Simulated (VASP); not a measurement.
# BeSn with PBE + D4: from relaxation to properties, part 2 of 4

Aim: relax BeSn, then compute properties on the relaxed cell. The cell is invented: it takes the structure of a Materials Project entry for MgZr (space group 123 there), with all of its atoms replaced by other elements, volume scaled by an estimate. It may not be a known or stable phase.

VASP 6.6.1, plane waves and PAW; the level of theory is named at each step.

So far. Step 2 (First try): The fault in the input: too few ionic steps (NSW = "3"). Raise NSW.

The structure was built from a prototype and need not be the compound's stable phase.

## Step 4: Second relaxation

Level of this step: PBE with D4; plane waves and PAW (Sn_d, Be); invented cell (VASP).

A relaxation keeps the plane waves of the cell it began with, so it is repeated from the new cell, on a basis made for it. The mesh changes with the cell too.

The input, INCAR:

```
SYSTEM = BeSn
PREC = Accurate
ENCUT = 400
EDIFF = 1E-06
NELM = 100
ISMEAR = -1
SIGMA = 0.05
LREAL = .FALSE.
ALGO = Normal
GGA = PE
IVDW = 13
LORBIT = 11
LWAVE = .FALSE.
LCHARG = .FALSE.
IBRION = 2
NSW = 60
ISIF = 3
EDIFFG = -0.01
```

The input, POSCAR:

```
BeSn
1.0
    3.1359143799      0.0000000000      0.0000000000
    0.0000000000      3.1359143799      0.0000000000
    0.0000000000      0.0000000000      3.5659369935
Sn Be
1 1
Direct
    0.5000000000      0.5000000000      0.5000000000
    0.0000000000      0.0000000000      0.0000000000
```

The input, KPOINTS:

```
Automatic mesh
0
Gamma
7 7 6
0 0 0
```

The projector-augmented-wave data sets are Sn_d and Be (PBE family, release 64).

On the command line:

```bash
$ mpirun -np 1 vasp_std
```

Output:

```text
[... set-up lines as in an earlier step ...]
 entering main loop
       N       E                     dE             d eps       ncg     rms          rms(c)
DAV:   1     0.727621504813E+02    0.72762E+02   -0.76680E+03   972   0.163E+03
DAV:   2    -0.145200934502E+01   -0.74214E+02   -0.71572E+02   988   0.312E+02
DAV:   3    -0.620690097259E+01   -0.47549E+01   -0.46751E+01  1148   0.776E+01
DAV:   4    -0.630101814556E+01   -0.94117E-01   -0.93976E-01  1156   0.119E+01
DAV:   5    -0.630414661498E+01   -0.31285E-02   -0.31283E-02  1220   0.217E+00    0.218E+00
DAV:   6    -0.626010099656E+01    0.44046E-01   -0.57357E-02  1312   0.395E+00    0.120E+00
DAV:   7    -0.624974945189E+01    0.10352E-01   -0.21214E-02  1400   0.209E+00    0.272E-01
DAV:   8    -0.624876889304E+01    0.98056E-03   -0.17747E-03  1176   0.692E-01    0.255E-02
DAV:   9    -0.624875869949E+01    0.10194E-04   -0.98654E-05  1180   0.185E-01    0.200E-02
DAV:  10    -0.624875767077E+01    0.10287E-05   -0.76004E-06  1256   0.401E-02    0.365E-03
DAV:  11    -0.624875769806E+01   -0.27286E-07   -0.50402E-07   680   0.120E-02
   1 F= -.68738932E+01 E0= -.68696624E+01  d E =-.687389E+01
 curvature:   0.00 expect dE= 0.000E+00 dE for cont linesearch  0.000E+00
 trial: gam= 0.00000 g(F)=  0.000E+00 g(S)=  0.105E-01 ort = 0.000E+00 (trialstep = 0.100E+01)
 search vector abs. value=  0.105E-01
 bond charge predicted
       N       E                     dE             d eps       ncg     rms          rms(c)
DAV:   1    -0.628989778611E+01   -0.41140E-01   -0.75650E-01  1168   0.937E+00    0.834E-01
DAV:   2    -0.626975612590E+01    0.20142E-01   -0.28445E-02  1184   0.195E+00    0.513E-01
DAV:   3    -0.626084700756E+01    0.89091E-02   -0.16002E-02  1148   0.143E+00    0.871E-02
DAV:   4    -0.626076511032E+01    0.81897E-04   -0.16947E-03  1080   0.403E-01    0.374E-02
DAV:   5    -0.626074321233E+01    0.21898E-04   -0.76547E-05  1480   0.135E-01    0.102E-02
DAV:   6    -0.626074322365E+01   -0.11325E-07   -0.91529E-06  1132   0.392E-02
   2 F= -.68853759E+01 E0= -.68815824E+01  d E =-.114827E-01
[...]
3 F= -.69043256E+01 E0= -.69003261E+01  d E =-.304323E-01
[...]
4 F= -.68398930E+01 E0= -.68375395E+01  d E =0.340002E-01
[...]
5 F= -.69067598E+01 E0= -.69028414E+01  d E =-.328666E-01
 curvature:  -0.04 expect dE=-0.395E-05 dE for cont linesearch -0.313E-05
 ZBRENT: interpolating
 opt :   4.8947  next Energy=    -6.906821 (dE=-0.329E-01)
 bond charge predicted
       N       E                     dE             d eps       ncg     rms          rms(c)
DAV:   1    -0.628356669642E+01   -0.69116E-03   -0.14642E-02  1164   0.130E+00    0.119E-01
DAV:   2    -0.628312664278E+01    0.44005E-03   -0.57493E-04  1196   0.318E-01    0.721E-02
DAV:   3    -0.628294752437E+01    0.17912E-03   -0.27450E-04  1120   0.225E-01    0.153E-02
DAV:   4    -0.628294599322E+01    0.15312E-05   -0.42120E-05  1100   0.561E-02    0.510E-03
DAV:   5    -0.628294547792E+01    0.51529E-06   -0.15604E-06   952   0.184E-02
   6 F= -.69068227E+01 E0= -.69029583E+01  d E =-.329294E-01
 curvature:  -0.88 expect dE=-0.342E-05 dE for cont linesearch -0.262E-08
 trial: gam=-0.00016 g(F)=  0.214E-62 g(S)=  0.388E-05 ort = 0.558E-05 (trialstep = 0.178E+01)
 search vector abs. value=  0.388E-05
 reached required accuracy - stopping structural energy minimisation
```

Run time: 14 s. Hardware: 1 MPI rank of Intel Xeon 6975P-C (Granite Rapids), shared host; peak memory 0.14 GiB.

From OUTCAR (step 4):

```text
  LATTYP: Found a simple tetragonal cell.
 ALAT       =     3.1359143799
 C/A-ratio  =     1.1371283018

The static configuration has the point symmetry D_4h.

 Found     40 irreducible k-points:

   k-points           NKPTS =     40   k-points in BZ     NKDIM =     40   number of bands    NBANDS=     12

   dimension x,y,z NGX =    20 NGY =   20 NGZ =   24
   dimension x,y,z NGXF=    40 NGYF=   40 NGZF=   48

   ENCUT  =  400.0 eV  29.40 Ry    5.42 a.u.   5.11  5.11  5.82*2*pi/ulx,y,z

   NELECT =      16.0000    total number of electrons

 E-fermi :   8.2796

 k-point     1 :       0.0000    0.0000    0.0000
  band No.  band energies     occupation
    ...
      3     -13.1977      2.00000
      4     -13.1977      2.00000
      5     -13.1916      2.00000
      6      -3.4617      2.00000
      7       6.1240      2.00000
      8       9.1534      0.00000
      9      11.1603      0.00000
     10      11.1603      0.00000
     11      15.5098      0.00000
     12      15.9215      0.00000

 k-point     2 :       0.1429    0.0000    0.0000
  band No.  band energies     occupation
    ...
      3     -13.2244      2.00000
      4     -13.2133      2.00000
      5     -13.1954      2.00000
      6      -3.1316      2.00000
      7       6.5030      2.00000
      8       8.6568      0.00106
      9       9.4199      0.00000
     10      11.5172      0.00000
     11      15.9228      0.00000
     12      17.3750      0.00000

  DFT-D4 for vdW energy calculation

  Edisp (eV):   -0.62388

  Total       0.00740     0.00740     0.00717     0.00000     0.00000    -0.00000
  in kB       0.33704     0.33704     0.32645     0.00000     0.00000    -0.00000
  external pressure =        0.33 kB  Pullay stress =        0.00 kB

  energy-cutoff  :      400.00
  volume of cell :       35.17
      direct lattice vectors                 reciprocal lattice vectors
     3.042372554  0.000000000  0.000000000     0.328690843  0.000000000 -0.000000000
     0.000000000  3.042372554  0.000000000     0.000000000  0.328690843  0.000000000
     0.000000000  0.000000000  3.799170865    -0.000000000 -0.000000000  0.263215327

 POSITION                                       TOTAL-FORCE (eV/Angst)
 -----------------------------------------------------------------------------------
      1.52119      1.52119      1.89959         0.000000      0.000000      0.000000
      0.00000      0.00000      0.00000        -0.000000      0.000000      0.000000
 -----------------------------------------------------------------------------------
    total drift:                               -0.000000      0.000000      0.000000

  FREE ENERGIE OF THE ION-ELECTRON SYSTEM (eV)
  ---------------------------------------------------
  free  energy   TOTEN  =        -6.9068226656 eV

  energy  without entropy=       -6.8990939194  energy(sigma->0) =       -6.90295829

 total charge
# of ion       s       p       d       tot
------------------------------------------
    1        1.233   1.067  10.026  12.326
    2        0.391   0.392   0.000   0.784
--------------------------------------------------
tot          1.624   1.460  10.026  13.110

[... 2 parts as in an earlier step ...]

[... 7 further parts left out ...]
```

The k-mesh is coarse for a metal. Dispersion corrections of this kind ignore metallic screening and tend to overbind metals. The run keeps the 16 symmetry operations of its start, so it cannot find a distortion of lower symmetry.

Step by step:

```tsv
step	energy less that of the first step (eV)	largest force (eV/Å)	pressure (GPa)	volume (Å³)
1	0.0000	0.0000	0.07	35.07
2	-0.0115	0.0000	0.23	35.10
3	-0.0304	0.0000	0.02	35.16
4	0.0340	0.0000	1.02	35.06
5	-0.0329	0.0000	0.07	35.17
6	-0.0329	0.0000	0.03	35.17
```

```tsv
conventional cell, symmetrised	before	after	change
a (Å)	3.136	3.042	-3.0 %
b (Å)	3.136	3.042	-3.0 %
c (Å)	3.566	3.799	+6.5 %
volume (Å³/atom)	17.53	17.58	+0.3 %
```

Final coordinates:

```xyz
2
Lattice="3.0424 0.0000 0.0000 0.0000 3.0424 0.0000 0.0000 0.0000 3.7992" Properties=species:S:1:pos:R:3 pbc="T T T"
Sn    1.5212    1.5212    1.8996
Be    0.0000    0.0000    0.0000
```

This step gave:

| Property | Result |
| --- | --- |
| electrons | 16 |
| bands | 12 |
| irreducible k-points | 40 |
| symmetry operations | 16 |
| free energy (TOTEN) | -6.907 eV |
| energy at zero smearing | -6.903 eV |
| Fermi energy | 8.280 eV |
| pressure | 0.03335 GPa |
| metallic, judged on the points sampled | yes |
| SCF cycles over all ionic steps | 49 |

It ends with forces that vanish by symmetry and a pressure of 0.03 GPa.

## Step 5: Density, ELF and potential (PBE + D4)

A single point on the relaxed cell gives a clean self-consistent state, with density, ELF and potential written out.

Changes to INCAR since step 4:

```diff
@@ -13,6 +13,5 @@
 LWAVE = .FALSE.
-LCHARG = .FALSE.
-IBRION = 2
-NSW = 60
-ISIF = 3
-EDIFFG = -0.01
+LCHARG = .TRUE.
+ISIF = 2
+LELF = .TRUE.
+LVHAR = .TRUE.
```

The input, POSCAR:

```
BeSn
1.0
    3.0423725544      0.0000000000      0.0000000000
    0.0000000000      3.0423725544      0.0000000000
    0.0000000000      0.0000000000      3.7991708654
Sn Be
1 1
Direct
    0.5000000000      0.5000000000      0.5000000000
    0.0000000000      0.0000000000      0.0000000000
```

KPOINTS is that of step 4.

On the command line:

```bash
$ mpirun -np 1 vasp_std
```

Output:

```text
[... set-up lines as in an earlier step ...]
 entering main loop
       N       E                     dE             d eps       ncg     rms          rms(c)
DAV:   1     0.780287815348E+02    0.78029E+02   -0.76712E+03   984   0.168E+03
DAV:   2    -0.133533740269E+01   -0.79364E+02   -0.76714E+02  1028   0.323E+02
DAV:   3    -0.621965703295E+01   -0.48843E+01   -0.47965E+01  1152   0.787E+01
DAV:   4    -0.632724644183E+01   -0.10759E+00   -0.10741E+00  1140   0.128E+01
DAV:   5    -0.633073631077E+01   -0.34899E-02   -0.34897E-02  1212   0.229E+00    0.226E+00
DAV:   6    -0.629375710975E+01    0.36979E-01   -0.48571E-02  1312   0.375E+00    0.126E+00
DAV:   7    -0.628484183133E+01    0.89153E-02   -0.17241E-02  1392   0.202E+00    0.280E-01
DAV:   8    -0.628393583215E+01    0.90600E-03   -0.16442E-03  1184   0.632E-01    0.299E-02
DAV:   9    -0.628393090470E+01    0.49274E-05   -0.94506E-05  1228   0.165E-01    0.163E-02
DAV:  10    -0.628393060819E+01    0.29651E-06   -0.72483E-06  1160   0.410E-02
   1 F= -.69078078E+01 E0= -.69039434E+01  d E =-.772888E-02
```

Run time: 3.8 s. Hardware: 1 MPI rank; peak memory 0.14 GiB.

From OUTCAR (step 5):

```text
   ENCUT  =  400.0 eV  29.40 Ry    5.42 a.u.   4.96  4.96  6.20*2*pi/ulx,y,z

   NELECT =      16.0000    total number of electrons

 E-fermi :   8.2795

 k-point     1 :       0.0000    0.0000    0.0000
  band No.  band energies     occupation
    ...
      3     -13.1995      2.00000
      4     -13.1995      2.00000
      5     -13.1936      2.00000
      6      -3.4617      2.00000
      7       6.1241      2.00000
      8       9.1534      0.00000
      9      11.1604      0.00000
     10      11.1604      0.00000
     11      15.5099      0.00000
     12      15.9215      0.00000

  DFT-D4 for vdW energy calculation

  Edisp (eV):   -0.62388

  Total       0.01814     0.01814     0.04828     0.00000     0.00000    -0.00000
  in kB       0.82644     0.82644     2.19974     0.00000     0.00000    -0.00000
  external pressure =        1.28 kB  Pullay stress =        0.00 kB

 POSITION                                       TOTAL-FORCE (eV/Angst)
 -----------------------------------------------------------------------------------
      1.52119      1.52119      1.89959         0.000000      0.000000      0.000000
      0.00000      0.00000      0.00000         0.000000      0.000000      0.000000
 -----------------------------------------------------------------------------------
    total drift:                               -0.000000      0.000000      0.000000

  FREE ENERGIE OF THE ION-ELECTRON SYSTEM (eV)
  ---------------------------------------------------
  free  energy   TOTEN  =        -6.9078077959 eV

  energy  without entropy=       -6.9000789171  energy(sigma->0) =       -6.90394336

[... 3 parts as in an earlier step ...]

[... 13 further parts left out ...]
```

This step gave:

```
SCF cycles              : 10
free energy (TOTEN)     : -6.908 eV
energy at zero smearing : -6.904 eV
pressure                : 0.1284 GPa
```

Valence electrons inside each PAW sphere by angular momentum. Sphere charges, by row:

```tsv
atom	s (e)	p (e)	d (e)	tot (e)
Sn1	1.233	1.067	10.03	12.33
Be2	0.391	0.393	0	0.784
```

Valence density in the ac plane at fractional y = 0.000, with atoms of Be within 0.2 Å of it. It is the smooth field of the valence electrons, not physical close to the nuclei.

Ten even steps from '_' (0.04 e/Å³) to '@' (0.22 e/Å³):
```
::--++####**++======++**####++--
++**##%%##**++++==++++**##%%##**
%%%%%%%%##****++++++****##%%%%%%
%%%%%%####******++******####%%%%
********************************
++++++******##########******++++
======++**####%%%%%%####**++====
----==++**##%%@@@@@@%%##**++==--
------==**##%%@@@@@@%%##**==----
------==**##%%@@@@@@%%##**==----
----==++**##%%@@@@@@%%##**++==--
======++**####%%%%%%####**++====
++++++******##########******++++
********************************
%%%%%%####******++******####%%%%
%%%%%%%%##****++++++****##%%%%%%
++**##%%##**++++==++++**##%%##**
::--++####**++======++**####++--
__..==####**++======++**####==..
```
Columns run along a (3.0 Å), rows up along c (3.8 Å). Atoms in or near the plane, at fractional coordinates: Be at (0.00, 0.00).

Electrostatic potential energy in the ac plane at fractional y = 0.000, with atoms of Be within 0.2 Å of it. With pseudopotentials it is smooth inside the atoms' cores, unlike the true potential.

Ten even steps from '0' (-39 eV) to '9' (2 eV):
```
1004789999987400
0036899999998630
4567899999998765
7788999999999887
8899999999999998
9999999999999999
9999999999999999
9999999999999999
9999999999999999
9999999999999999
9999999999999999
9999999999999999
9999999999999999
8899999999999998
7788999999999887
4567899999998765
0036899999998630
1004789999987400
4103789999987301
```
Columns run along a (3.0 Å; values clipped at the 3rd and 97th percentile), rows up along c (3.8 Å). Atoms in or near the plane, at fractional coordinates: Be at (0.00, 0.00).

ELF in the ac plane at fractional y = 0.000, with atoms of Be within 0.2 Å of it. It is the smooth field of the valence electrons, not physical close to the nuclei.

Values, 17 rows by 16 columns, each cell a mean:
```
0.03 0.05 0.14 0.30 0.45 0.49 0.46 0.41 0.39 0.41 0.46 0.49 0.45 0.30 0.14 0.05
0.17 0.21 0.32 0.45 0.52 0.52 0.47 0.42 0.40 0.42 0.47 0.52 0.52 0.45 0.32 0.21
0.40 0.43 0.49 0.55 0.55 0.51 0.46 0.42 0.40 0.42 0.46 0.51 0.55 0.55 0.49 0.43
0.50 0.51 0.53 0.53 0.51 0.47 0.43 0.40 0.39 0.40 0.43 0.47 0.51 0.53 0.53 0.51
0.44 0.44 0.45 0.44 0.42 0.41 0.39 0.38 0.38 0.38 0.39 0.41 0.42 0.44 0.45 0.44
0.31 0.31 0.32 0.33 0.34 0.35 0.36 0.36 0.36 0.36 0.36 0.35 0.34 0.33 0.32 0.31
0.20 0.21 0.23 0.26 0.28 0.31 0.33 0.34 0.34 0.34 0.33 0.31 0.28 0.26 0.23 0.21
0.15 0.16 0.18 0.22 0.25 0.29 0.32 0.33 0.33 0.33 0.32 0.29 0.25 0.22 0.18 0.16
0.14 0.15 0.18 0.21 0.25 0.29 0.31 0.33 0.33 0.33 0.31 0.29 0.25 0.21 0.18 0.15
0.19 0.20 0.22 0.25 0.28 0.31 0.33 0.34 0.34 0.34 0.33 0.31 0.28 0.25 0.22 0.20
0.30 0.30 0.31 0.32 0.33 0.34 0.35 0.36 0.36 0.36 0.35 0.34 0.33 0.32 0.31 0.30
0.43 0.43 0.44 0.43 0.42 0.40 0.39 0.38 0.38 0.38 0.39 0.40 0.42 0.43 0.44 0.43
0.50 0.51 0.52 0.52 0.50 0.46 0.43 0.40 0.39 0.40 0.43 0.46 0.50 0.52 0.52 0.51
0.42 0.44 0.50 0.55 0.55 0.51 0.46 0.42 0.40 0.42 0.46 0.51 0.55 0.55 0.50 0.44
0.20 0.23 0.34 0.46 0.53 0.52 0.47 0.42 0.40 0.42 0.47 0.52 0.53 0.46 0.34 0.23
0.04 0.06 0.15 0.32 0.46 0.50 0.46 0.41 0.39 0.41 0.46 0.50 0.46 0.32 0.15 0.06
0.01 0.02 0.08 0.24 0.41 0.48 0.45 0.40 0.38 0.40 0.45 0.48 0.41 0.24 0.08 0.02
```
Columns run along a (3.0 Å), rows up along c (3.8 Å). Atoms in or near the plane, at fractional coordinates: Be at (0.00, 0.00).

In this run the pressure is 0.13 GPa, small enough to go on; single stress components reach 0.22 GPa.

[end of part 2 of 4]

[Lines on the potential files, build, host, timing and source positions are cut from VASP's logs without a mark.]

[Logs are printed without paths, hosts, clocks, repeated set-up lines and the standing remarks that a program may print on its own settings, such as how far it seeks lower states.]

[Hosts, paths, dates, database ids (printed as entryN), source tags and the programs' standing remarks are cut or masked in the printed files.]

[In band tables of VASP the shares of atoms and orbitals are scaled to a sum of 1 inside the atoms' spheres.]
